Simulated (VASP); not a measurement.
The system is SiC.

```
Si C
1.0
     0.00000    2.17805    2.17805
     2.17805    0.00000    2.17805
     2.17805    2.17805    0.00000
Si C
1 1
Direct
  0.00000 0.00000 0.00000
  0.25000 0.25000 0.25000
```

Base run:

```yaml
Program: VASP 6.6.1
Functional: PBE
Potentials_or_basis: VASP PAW PBE potentials, release 64 (Si, C)
Cutoff: 520 eV
k_mesh: 8 × 8 × 8
Occupations: gaussian, width 0.01 eV
Spin: no spin polarisation
```

Its results: band gap on the k mesh 1.35 eV (least direct gap 4.54 eV); electronic dielectric tensor (diagonal) 7.11.

The run is repeated on the same cell with these changes: functional from PBE to r2SCAN. What comes out?

Band gap on the k mesh 1.72 eV (least direct gap 5.06 eV); electronic dielectric tensor (diagonal) 6.49.

A k mesh can miss the band edges.

Of two timed runs behind this (inputs of 2 atoms), the shorter took 24 s of wall time and the longer 6.4 min, on one MPI rank of Intel Xeon 6975P-C (Granite Rapids). The hosts were shared with other jobs, which can slow a run.

Follow-up:

There is a warning in the output of one of the VASP runs behind these results (SiC, r2SCAN, 8×8×8 mesh):

```
One or more components of EFIELD_PEAD are too large for comfort. In
all probability, you are too near to the onset of Zener tunneling.
Possible SOLUTIONS:
) Choose a smaller electric field.
) Use a less dense grid of k-points.
```

The finite field is too strong for this gap and k mesh. Near the onset of Zener tunnelling the polarised state is no longer stable, and the response needn't be linear. A weaker field also needs a tight EDIFF, as the signal shrinks with it.

The run was repeated with this line in the INCAR, and nothing else changed:

```
EFIELD_PEAD = 0.002 0.002 0.002
```

The warning no longer appears.

|  | first run | second run |
| --- | --- | --- |
| electronic dielectric constant, mean of the diagonal | 6.49 | 6.64 |
| largest Born charge in size, mean of the diagonal (e) | 2.70 | 2.76 |

With the change the largest Born charge rises by 0.06 e and the dielectric constant rises by 0.15 (2.3 %). The weaker field's signal is nearer the noise of the electronic convergence, so the difference is a guide to the uncertainty rather than a correction.

Both runs used VASP 6.6.1, the later one in a build with local bug fixes that don't change this comparison. The second took 258 s on one core of an Intel Xeon 6975P-C, on a shared host.

Launch command of the runs:

```sh
cat potpaw_PBE.64/Si/POTCAR potpaw_PBE.64/C/POTCAR > POTCAR
mpirun -np 1 vasp_std > vasp.out
```
